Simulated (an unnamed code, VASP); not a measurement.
# Cross-check of SnSe2 between VASP and the unnamed code

One calculation is typed for both programs; each brings its own data sets. How far apart do they land? The cell is taken from a series of runs on this material, whose earlier steps may have relaxed, scaled, displaced or heated it; both programs get it as it stands.

Method: plane waves, with VASP 6.6.1 beside it; PBE, in the unnamed code.

## (1) Starting point

The cell holds 3 atoms: 1 Sn and 2 Se. Cell: a = 3.794 Å, b = 3.909 Å, c = 30.460 Å, α = 90.0°, β = 90.0°, γ = 119.0°. Vacuum lies along c.

As a file:

```xyz
3
Lattice="3.7942 0.0000 0.0000 -1.8971 3.4173 0.0000 0.0000 0.0000 30.4600" Properties=species:S:1:pos:R:3
Sn    0.0000    2.2814   10.0000
Se    1.8971    1.1375   11.7199
Se    1.8971    1.1375    8.2801
```

## (2) VASP: zone-centre phonons, PBE, pair 1

Second derivatives magnify differences that forces hide, and they need a tight electronic threshold.

Lines of VASP's logs that name or quote its potential files are left out.

INCAR

```
SYSTEM = SnSe2
PREC = Accurate
ENCUT = 500
EDIFF = 1E-08
NELM = 120
ISMEAR = 0
SIGMA = 0.1
LREAL = .FALSE.
ALGO = Normal
GGA = PE
NBANDS = 19
LORBIT = 11
LWAVE = .FALSE.
LCHARG = .FALSE.
ISIF = 2
LDIPOL = .TRUE.
IDIPOL = 3
DIPOL = 0.5 0.5 0.328
LVHAR = .TRUE.
IBRION = 8
LASPH = .TRUE.
GGA_COMPAT = .FALSE.
NELMDL = -8
KPAR = 2
```

POSCAR

```
SnSe2
1.0
    3.7941948910      0.0000000000      0.0000000000
   -1.8970974455      3.4173039290      0.0000000000
    0.0000000000      0.0000000000     30.4600000000
Sn Se
1 2
Direct
    0.3338061977      0.6676123954      0.3282994091
    0.6664302345      0.3328604689      0.3847630941
    0.6664302345      0.3328604689      0.2718357241
```

KPOINTS

```
Automatic mesh
0
Gamma
12 12 1
0 0 0
```

PAW data sets: Sn_d and Se (PBE family, release 64).

Launch:

```console
mpirun -np 2 vasp_std
```

Numbers of over 12 decimals in the logs are rounded to 6 here.

The program printed:

```text
[banner, memory and clock lines left out]
running    2 mpi-ranks, on    1 nodes
 distrk:  each k-point on    1 cores,    2 groups
 distr:  one band on    1 cores,    1 groups

 POSCAR found type information on POSCAR SnSe
 POSCAR found :  2 types and       3 ions
 LDA part: xc-table for (Slater+PW92), standard interpolation
 POSCAR, INCAR and KPOINTS ok, starting setup
 FFT: planning ... GRIDC
 FFT: planning ... GRID_SOFT
 FFT: planning ... GRID
 WAVECAR not read
 entering main loop
       N       E                     dE             d eps       ncg     rms          rms(c)
DAV:   1     0.171807500900E+03    0.17181E+03   -0.10118E+04  1978   0.980E+02
DAV:   2     0.946882398710E+01   -0.16234E+03   -0.15903E+03  2213   0.212E+02
DAV:   3    -0.108351538612E+02   -0.20304E+02   -0.20133E+02  2043   0.847E+01
DAV:   4    -0.114037233189E+02   -0.56857E+00   -0.56756E+00  2139   0.178E+01
DAV:   5    -0.114161178920E+02   -0.12395E-01   -0.12394E-01  2317   0.276E+00
DAV:   6    -0.114163729376E+02   -0.25505E-03   -0.25504E-03  2164   0.324E-01
DAV:   7    -0.114163857307E+02   -0.12793E-04   -0.12792E-04  2437   0.578E-02
DAV:   8    -0.114163858361E+02   -0.10541E-06   -0.10580E-06  2255   0.568E-03    0.435E+00
DAV:   9    -0.110560844385E+02    0.36030E+00   -0.88819E-01  2291   0.842E+00    0.279E+00
DAV:  10    -0.110387062929E+02    0.17378E-01   -0.22216E-01  1822   0.262E+00    0.667E-01
DAV:  11    -0.110367423096E+02    0.19640E-02   -0.20833E-02  1989   0.128E+00    0.297E-01
DAV:  12    -0.110372245096E+02   -0.48220E-03   -0.23977E-03  1716   0.335E-01    0.824E-02
DAV:  13    -0.110372491226E+02   -0.24613E-04   -0.15191E-04  2378   0.948E-02    0.390E-02
DAV:  14    -0.110373163186E+02   -0.67196E-04   -0.72016E-05  1766   0.490E-02    0.104E-02
[...]
DAV:  20    -0.110373527122E+02   -0.46041E-05   -0.12891E-07  1550   0.926E-04    0.458E-04
DAV:  21    -0.110373531274E+02   -0.41516E-06   -0.87071E-09  1868   0.442E-04    0.169E-04
DAV:  22    -0.110373533210E+02   -0.19356E-06    0.17077E-10  1627   0.220E-04    0.935E-05
DAV:  23    -0.110373534898E+02   -0.16886E-06    0.82168E-10  1502   0.144E-04    0.461E-05
DAV:  24    -0.110373536281E+02   -0.13827E-06    0.95257E-10  1496   0.894E-05    0.653E-05
DAV:  25    -0.110373537067E+02   -0.78617E-07    0.11030E-09  1558   0.930E-05    0.318E-05
DAV:  26    -0.110373537217E+02   -0.14962E-07    0.18167E-09  1439   0.550E-05    0.142E-05
DAV:  27    -0.110373537243E+02   -0.26735E-08    0.18800E-09  1086   0.238E-05
   1 F= -.11037354E+02 E0= -.11035876E+02  d E =-.295619E-02
 Linear response reoptimize wavefunctions to high precision
DAV:   1    -0.110373537262E+02   -0.18817E-08    0.18680E-09  1383   0.147E-05
DAV:   2    -0.110373537262E+02   -0.18190E-10    0.18832E-09  1096   0.727E-06
DAV:   3    -0.110373537262E+02    0.54570E-11    0.18808E-09  1024   0.446E-06
 Linear response DOF=           6
 Linear response progress:
  Degree of freedom:   1/  6
       N       E                     dE             d eps       ncg     rms          rms(c)
RMM:   1    -0.208420548329E+00   -0.20842E+00    0.70006E-01  3305   0.132E+01
RMM:   2    -0.213511145125E+00   -0.50906E-02   -0.14885E-02  4970   0.916E-01    0.711E-02
RMM:   3    -0.213355772325E+00    0.15537E-03   -0.13906E-03  5322   0.248E-01    0.366E-02
RMM:   4    -0.213076531484E+00    0.27924E-03   -0.12578E-04  5523   0.840E-02    0.193E-02
RMM:   5    -0.212912815813E+00    0.16372E-03   -0.22084E-05  5321   0.347E-02    0.478E-03
RMM:   6    -0.212901453159E+00    0.11363E-04   -0.21038E-06  5883   0.139E-02    0.223E-03
RMM:   7    -0.212910689738E+00   -0.92366E-05   -0.49749E-08  5796   0.569E-03    0.388E-04
RMM:   8    -0.212910362036E+00    0.32770E-06    0.76264E-08  6046   0.228E-03    0.210E-04
RMM:   9    -0.212911965222E+00   -0.16032E-05    0.85210E-09  5895   0.102E-03    0.242E-05
RMM:  10    -0.212912225980E+00   -0.26076E-06    0.40679E-08  6266   0.458E-04    0.178E-05
RMM:  11    -0.212912300048E+00   -0.74069E-07    0.78061E-09  6191   0.217E-04    0.103E-05
RMM:  12    -0.212912326169E+00   -0.26120E-07    0.75044E-09  6205   0.108E-04    0.378E-06
RMM:  13    -0.212912332385E+00   -0.62162E-08    0.49298E-09  6105   0.578E-05    0.240E-06
 first order change of Fermi-energy   0.43063E-03
 force on displaced ion       1 direction 1 :  -4.007   0.003   0.000
 Linear response progress:
  Degree of freedom:   2/  6
       N       E                     dE             d eps       ncg     rms          rms(c)
RMM:   1    -0.208925208901E+00   -0.20893E+00    0.68123E-01  1920   0.131E+01
RMM:   2    -0.214103357618E+00   -0.51781E-02   -0.14492E-02  2889   0.900E-01    0.718E-02
RMM:   3    -0.213953165009E+00    0.15019E-03   -0.13544E-03  3104   0.243E-01    0.368E-02
RMM:   4    -0.213670611024E+00    0.28255E-03   -0.12443E-04  3182   0.798E-02    0.196E-02
RMM:   5    -0.213499056747E+00    0.17155E-03   -0.22923E-05  3175   0.338E-02    0.494E-03
RMM:   6    -0.213488716140E+00    0.10341E-04   -0.30214E-06  3482   0.131E-02    0.232E-03
RMM:   7    -0.213499006896E+00   -0.10291E-04   -0.50073E-07  3369   0.531E-03    0.556E-04
RMM:   8    -0.213497745929E+00    0.12610E-05   -0.57678E-08  3467   0.216E-03    0.268E-04
RMM:   9    -0.213499465870E+00   -0.17199E-05   -0.18335E-08  3371   0.987E-04    0.462E-05
[...]
RMM:  12    -0.229446315515E+00   -0.28583E-05   -0.21178E-06  3347   0.182E-03    0.505E-04
RMM:  13    -0.229448975337E+00   -0.26598E-05   -0.69549E-07  3255   0.170E-03    0.170E-04
RMM:  14    -0.229447905057E+00    0.10703E-05   -0.57027E-07  3403   0.575E-04    0.113E-04
RMM:  15    -0.229446588229E+00    0.13168E-05   -0.39524E-07  3345   0.612E-04    0.720E-05
RMM:  16    -0.229445561388E+00    0.10268E-05   -0.14115E-07  3491   0.171E-04    0.335E-05
RMM:  17    -0.229444446705E+00    0.11147E-05   -0.28986E-08  3195   0.171E-04    0.277E-05
RMM:  18    -0.229444088808E+00    0.35790E-06    0.21566E-09  3354   0.709E-05    0.763E-06
RMM:  19    -0.229444031660E+00    0.57148E-07   -0.75291E-09  3337   0.321E-05    0.542E-06
RMM:  20    -0.229444029716E+00    0.19440E-08    0.31358E-09  3146   0.207E-05    0.142E-06
 first order change of Fermi-energy   0.37393E+00
 force on displaced ion       1 direction 3 :  -0.000  -0.005  -6.599
 Linear response progress:
  Degree of freedom:   4/  6
       N       E                     dE             d eps       ncg     rms          rms(c)
RMM:   1    -0.784032944744E-01   -0.78403E-01    0.60207E-02  6439   0.133E+00
RMM:   2    -0.783003466555E-01    0.10295E-03   -0.23457E-03  4767   0.264E-01    0.954E-02
RMM:   3    -0.785284876022E-01   -0.22814E-03   -0.17904E-04  5322   0.780E-02    0.496E-02
RMM:   4    -0.788894353569E-01   -0.36095E-03   -0.72442E-05  5400   0.484E-02    0.750E-03
RMM:   5    -0.789124778764E-01   -0.23043E-04   -0.60719E-06  5712   0.160E-02    0.300E-03
RMM:   6    -0.789121214168E-01    0.35646E-06   -0.42040E-07  5822   0.371E-03    0.141E-03
RMM:   7    -0.789183992062E-01   -0.62778E-05    0.37652E-08  5636   0.140E-03    0.409E-04
RMM:   8    -0.789202676299E-01   -0.18684E-05    0.28421E-07  5831   0.473E-04    0.173E-04
RMM:   9    -0.789210725156E-01   -0.80489E-06    0.28056E-07  5790   0.197E-04    0.565E-05
RMM:  10    -0.789208367330E-01    0.23578E-06    0.13661E-07  5749   0.103E-04    0.119E-05
RMM:  11    -0.789209297066E-01   -0.92974E-07   -0.10049E-07  6500   0.351E-05    0.652E-06
RMM:  12    -0.789209722801E-01   -0.42573E-07    0.26558E-08  5586   0.144E-05    0.215E-06
RMM:  13    -0.789209697646E-01    0.25155E-08    0.58680E-09  5876   0.598E-06    0.797E-07
 first order change of Fermi-energy   0.13789E-03
 force on displaced ion       2 direction 1 :   0.125  -0.004   0.000
 Linear response progress:
  Degree of freedom:   5/  6
       N       E                     dE             d eps       ncg     rms          rms(c)
RMM:   1    -0.791620229139E-01   -0.79162E-01    0.61570E-02  3720   0.132E+00
RMM:   2    -0.790734135836E-01    0.88609E-04   -0.23925E-03  2788   0.262E-01    0.978E-02
RMM:   3    -0.792989135471E-01   -0.22550E-03   -0.19726E-04  3111   0.781E-02    0.503E-02
RMM:   4    -0.796458213362E-01   -0.34691E-03   -0.81455E-05  3156   0.491E-02    0.108E-02
RMM:   5    -0.796665844529E-01   -0.20763E-04   -0.83659E-06  3302   0.178E-02    0.584E-03
RMM:   6    -0.796742906876E-01   -0.77062E-05   -0.14642E-06  3212   0.754E-03    0.136E-03
RMM:   7    -0.796801413576E-01   -0.58507E-05   -0.79620E-08  3438   0.202E-03    0.561E-04
RMM:   8    -0.796856914464E-01   -0.55501E-05   -0.33433E-08  3193   0.794E-04    0.107E-04
RMM:   9    -0.796860650275E-01   -0.37358E-06   -0.14874E-08  3456   0.262E-04    0.392E-05
RMM:  10    -0.796859724505E-01    0.92577E-07    0.10329E-08  3424   0.987E-05    0.123E-05
RMM:  11    -0.796860732415E-01   -0.10079E-06   -0.52725E-08  3615   0.389E-05    0.694E-06
RMM:  12    -0.796861293485E-01   -0.56107E-07    0.20530E-08  3316   0.290E-05    0.340E-06
RMM:  13    -0.796861427697E-01   -0.13421E-07    0.23029E-08  3544   0.181E-05    0.235E-06
RMM:  14    -0.796861279189E-01    0.14851E-07    0.89153E-09  3185   0.249E-05    0.111E-06
RMM:  15    -0.796861204590E-01    0.74599E-08   -0.27443E-09  3298   0.878E-06    0.606E-07
 first order change of Fermi-energy  -0.76011E-01
 force on displaced ion       2 direction 2 :   0.000   0.439   0.120
 Linear response progress:
  Degree of freedom:   6/  6
       N       E                     dE             d eps       ncg     rms          rms(c)
RMM:   1    -0.129946464394E+00   -0.12995E+00    0.45352E-03  3893   0.165E+00
RMM:   2    -0.109495211917E+00    0.20451E-01   -0.11174E-02  3255   0.527E-01    0.198E-01
RMM:   3    -0.107779491073E+00    0.17157E-02   -0.76057E-03  3096   0.293E-01    0.171E-01
RMM:   4    -0.106117732223E+00    0.16618E-02   -0.97267E-04  2926   0.128E-01    0.437E-02
RMM:   5    -0.106141420350E+00   -0.23688E-04   -0.16738E-04  3188   0.569E-02    0.169E-02
RMM:   6    -0.106254461526E+00   -0.11304E-03   -0.17241E-05  3321   0.204E-02    0.902E-03
RMM:   7    -0.106365152193E+00   -0.11069E-03   -0.56594E-06  3082   0.100E-02    0.220E-03
RMM:   8    -0.106392768661E+00   -0.27616E-04   -0.89766E-07  3128   0.400E-03    0.121E-03
RMM:   9    -0.106441192100E+00   -0.48423E-04   -0.15872E-06  3138   0.336E-03    0.675E-04
RMM:  10    -0.106463600819E+00   -0.22409E-04   -0.11009E-06  3143   0.220E-03    0.333E-04
RMM:  11    -0.106470759055E+00   -0.71582E-05   -0.59853E-07  3398   0.109E-03    0.190E-04
RMM:  12    -0.106473150459E+00   -0.23914E-05    0.78769E-09  3131   0.941E-04    0.959E-05
RMM:  13    -0.106472962565E+00    0.18789E-06   -0.70990E-07  3420   0.431E-04    0.619E-05
RMM:  14    -0.106471499492E+00    0.14631E-05   -0.79225E-07  3071   0.398E-04    0.309E-05
RMM:  15    -0.106470720400E+00    0.77909E-06    0.27066E-07  3286   0.137E-04    0.216E-05
RMM:  16    -0.106469933837E+00    0.78656E-06   -0.12347E-08  3201   0.981E-05    0.935E-06
RMM:  17    -0.106469614314E+00    0.31952E-06    0.59181E-08  3335   0.449E-05    0.597E-06
RMM:  18    -0.106469454684E+00    0.15963E-06   -0.25439E-08  3145   0.328E-05    0.243E-06
RMM:  19    -0.106469465191E+00   -0.10507E-07    0.92921E-09  3395   0.179E-05    0.165E-06
RMM:  20    -0.106469519200E+00   -0.54009E-07    0.17878E-08  3240   0.903E-06    0.986E-07
RMM:  21    -0.106469584603E+00   -0.65403E-07   -0.19184E-10  2995   0.799E-06    0.603E-07
RMM:  22    -0.106469637154E+00   -0.52551E-07   -0.35103E-09  2761   0.552E-06    0.349E-07
RMM:  23    -0.106469672314E+00   -0.35160E-07   -0.34267E-10  2593   0.465E-06    0.193E-07
RMM:  24    -0.106469676535E+00   -0.42207E-08    0.36221E-09  1756   0.335E-06    0.767E-08
 first order change of Fermi-energy   0.46225E+00
 force on displaced ion       2 direction 3 :   0.000   0.090  -9.899
 Linear response finished
```

OUTCAR, selected parts (step 2):

```text
ion  position               nearest neighbor table
   1  0.334  0.668  0.328-   3 2.80   2 2.80   3 2.80   2 2.80   3 2.85   2 2.85
   2  0.666  0.333  0.385-   1 2.80   1 2.80   1 2.85
   3  0.666  0.333  0.272-   1 2.80   1 2.80   1 2.85

  LATTYP: Found a base centered orthorhombic cell.
 ALAT       =     3.7941948910
 B/A-ratio  =     1.8013328399
 C/A-ratio  =     8.0280536122

 Subroutine GETGRP returns: Found  4 space group operations
 (whereof  2 operations were pure point group operations)

The static configuration has the point symmetry C_1h.
 The point group associated with its full space group is C_2v.

 Found     43 irreducible k-points:

   k-points           NKPTS =     43   k-points in BZ     NKDIM =     43   number of bands    NBANDS=     19

   dimension x,y,z NGX =    28 NGY =   30 NGZ =  224
   dimension x,y,z NGXF=    56 NGYF=   60 NGZF=  448

   ENCUT  =  500.0 eV  36.75 Ry    6.06 a.u.   6.92  7.13 55.54*2*pi/ulx,y,z

   NELECT =      26.0000    total number of electrons

 k-points in reciprocal lattice and weights: Automatic mesh
   0.00000000  0.00000000  0.00000000       0.007
   0.08333333 -0.00000000  0.00000000       0.028
   0.16666667 -0.00000000  0.00000000       0.028
   0.25000000 -0.00000000  0.00000000       0.028
   0.33333333 -0.00000000  0.00000000       0.028
   0.41666667 -0.00000000  0.00000000       0.028
   0.50000000 -0.00000000  0.00000000       0.014
   0.00000000  0.08333333  0.00000000       0.014
   0.08333333  0.08333333  0.00000000       0.028
[...]
0.16666667  0.41666667  0.00000000       0.014
   0.00000000  0.50000000  0.00000000       0.007

 dipolmoment           0.000000      0.000000      0.000000 electrons x Angstroem

 average (electrostatic) potential at core
       1-111.0697       2 -61.5198       3 -61.5198

  Total       -0.5519216     -2.0415756      0.0347619      0.0000000      0.0000000      0.0000000
  in kB       -2.2390038     -8.2821466      0.1410202      0.0000000      0.0000000      0.0000000
  external PRESSURE =      -3.4600434 kB  Pullay stress =       0.0000000 kB

  energy-cutoff  :      500.00
  volume of cell :      394.94
      direct lattice vectors                 reciprocal lattice vectors
     3.794194891  0.000000000  0.000000000     0.263560526  0.146314174  0.000000000
    -1.897097446  3.417303929  0.000000000     0.000000000  0.292628347  0.000000000
     0.000000000  0.000000000 30.460000000     0.000000000  0.000000000  0.032829941

 POSITION                                       TOTAL-FORCE (eV/Angst)
 -----------------------------------------------------------------------------------
      0.00000      2.28143     10.00000        -0.000000      0.000891      0.000000
      1.89710      1.13749     11.71988         0.000000     -0.000446      0.013715
      1.89710      1.13749      8.28012         0.000000     -0.000446     -0.013715
 -----------------------------------------------------------------------------------
    total drift:                                0.000002      0.000414      0.000082

 Eigenvectors and eigenvalues of the dynamical matrix
 ----------------------------------------------------

   1 f  =    6.401507 THz    40.221856 2PiTHz  213.531295 cm-1    26.474495 meV
             X         Y         Z           dx          dy          dz
      0.000000  2.281434 10.000000     0.000000   -0.000000   -0.600920
      1.897097  1.137485 11.719884    -0.000000   -0.004050    0.565182
      1.897097  1.137485  8.280116    -0.000000    0.004050    0.565182

   2 f  =    5.984592 THz    37.602302 2PiTHz  199.624508 cm-1    24.750273 meV
             X         Y         Z           dx          dy          dz
      0.000000  2.281434 10.000000     0.000000    0.026662   -0.000000
      1.897097  1.137485 11.719884    -0.000000   -0.016434    0.706664
      1.897097  1.137485  8.280116    -0.000000   -0.016434   -0.706664

   3 f  =    3.803806 THz    23.900017 2PiTHz  126.881305 cm-1    15.731270 meV
             X         Y         Z           dx          dy          dz
      0.000000  2.281434 10.000000     0.755061   -0.000000    0.000000
      1.897097  1.137485 11.719884    -0.463618    0.000000   -0.000000
      1.897097  1.137485  8.280116    -0.463618    0.000000   -0.000000

   4 f  =    3.542545 THz    22.258465 2PiTHz  118.166571 cm-1    14.650781 meV
             X         Y         Z           dx          dy          dz
      0.000000  2.281434 10.000000     0.000000    0.755748   -0.000000
      1.897097  1.137485 11.719884    -0.000000   -0.462382   -0.025010
      1.897097  1.137485  8.280116    -0.000000   -0.462382    0.025010

   5 f/i=    0.002896 THz     0.018194 2PiTHz    0.096589 cm-1     0.011976 meV
             X         Y         Z           dx          dy          dz
      0.000000  2.281434 10.000000     0.655654    0.000000   -0.000000
      1.897097  1.137485 11.719884     0.533909    0.000000    0.000000
      1.897097  1.137485  8.280116     0.533909    0.000000   -0.000000

   6 f/i=    0.003620 THz     0.022746 2PiTHz    0.120755 cm-1     0.014972 meV
             X         Y         Z           dx          dy          dz
      0.000000  2.281434 10.000000    -0.000000    0.654320    0.000000
      1.897097  1.137485 11.719884    -0.000000    0.534727    0.000092
      1.897097  1.137485  8.280116    -0.000000    0.534727   -0.000092

   7 f/i=    1.374784 THz     8.638025 2PiTHz   45.857871 cm-1     5.685649 meV
             X         Y         Z           dx          dy          dz
      0.000000  2.281434 10.000000     0.000000   -0.000000    0.798817
      1.897097  1.137485 11.719884     0.000000    0.021760    0.424820
      1.897097  1.137485  8.280116     0.000000   -0.021760    0.424820

   8 f/i=    2.644946 THz    16.618685 2PiTHz   88.225898 cm-1    10.938612 meV
             X         Y         Z           dx          dy          dz
      0.000000  2.281434 10.000000     0.000000    0.000000    0.000000
      1.897097  1.137485 11.719884     0.707107   -0.000000   -0.000000
      1.897097  1.137485  8.280116    -0.707107    0.000000   -0.000000

   9 f/i=    2.847692 THz    17.892576 2PiTHz   94.988777 cm-1    11.777102 meV
             X         Y         Z           dx          dy          dz
      0.000000  2.281434 10.000000     0.000000    0.000000    0.028038
      1.897097  1.137485 11.719884    -0.000000   -0.706760    0.009841
      1.897097  1.137485  8.280116     0.000000    0.706760    0.009841

 ELASTIC MODULI CONTR FROM IONIC RELAXATION (kBar)
 Direction    XX          YY          ZZ          XY          YZ          ZX
 --------------------------------------------------------------------------------
 XX         -28.4042    -20.9242   -103.4406      0.0000      0.0000      0.0000
 YY         -20.9242    -15.4795    -77.1219      0.0000      0.0000      0.0000
 ZZ        -103.4406    -77.1219   -389.6654      0.0000      0.0000      0.0000
 XY           0.0000      0.0000      0.0000     -0.0305      0.0000     -0.0000
 YZ           0.0000      0.0000      0.0000      0.0000     -0.0183     -0.0000
 ZX           0.0000      0.0000      0.0000     -0.0000     -0.0000     -0.0000
 --------------------------------------------------------------------------------

 vacuum level on the upper side and lower side of the slab         2.022         2.022
```

Energies printed during the response cycles are not total energies of the cell.

## A fault in the set-up: the dipole correction in a response run

The input of VASP's phonon run in step 2 combines linear response (IBRION = 8) with the dipole correction (LDIPOL). VASP doesn't warn of that, but in this version the combination can spoil the modes that move atoms along the normal. The modes show it: a free slab can be moved in any direction at no cost, so three of them must be zero, yet only two lie within 10 cm⁻¹ of zero.

The rerun leaves the dipole correction out. Changes to INCAR:

```diff
-LDIPOL = .TRUE.
-IDIPOL = 3
-DIPOL = 0.5 0.5 0.328
-LVHAR = .TRUE.
-KPAR = 2
+KPAR = 8
```

KPAR shares the k points among the ranks. The runs of the test:

| run | LDIPOL |
| --- | --- |
| first run | on |
| rerun | off |
| finite displacements | on |

The modes in cm⁻¹, with imaginary ones negative and each column sorted, so that a row need not be the same vibration throughout:

| no. | first run | rerun | finite displacements |
| --- | --- | --- | --- |
| 1 | -95.0 | -95.0 | -95.1 |
| 2 | -88.2 | -88.2 | -88.3 |
| 3 | -45.9 | -0.1 | -0.1 |
| 4 | -0.1 | -0.1 | -0.1 |
| 5 | -0.1 | 0.1 | 0.0 |
| 6 | 118.2 | 118.2 | 118.1 |
| 7 | 126.9 | 126.9 | 126.9 |
| 8 | 199.6 | 199.5 | 199.5 |
| 9 | 213.5 | 218.3 | 218.6 |

Finite displacements (IBRION = 6) are an independent check, and do work with the dipole correction. Row by row, the rerun and that check differ by at most 0.4 cm⁻¹. Differences are taken before rounding. The first run was on 2 MPI ranks of Intel Xeon 6975P-C (Granite Rapids), shared host. The new runs used another build of VASP 6.6.1, on 8 MPI ranks of AMD EPYC (Zen 3) in a virtual machine, shared host.

Row by row, the first run and the rerun differ most at no. 3 (-45.9 against -0.1 cm⁻¹). These values supersede the first ones. Other numbers and conclusions above still rest on the first settings, and may be off too.

(Continued in part 2 of 2.)

[Lines on the potential files, build, host, timing and source positions are cut from VASP's logs without a mark.]

[Logs are printed without paths, hosts, clocks, repeated set-up lines and the standing remarks that a program may print on its own settings, such as how far it seeks lower states.]

[Hosts, paths, dates, database ids (printed as entryN), source tags and the programs' standing remarks are cut or masked in the printed files.]

[VASP runs that did not converge can be left out without a line of their own.]
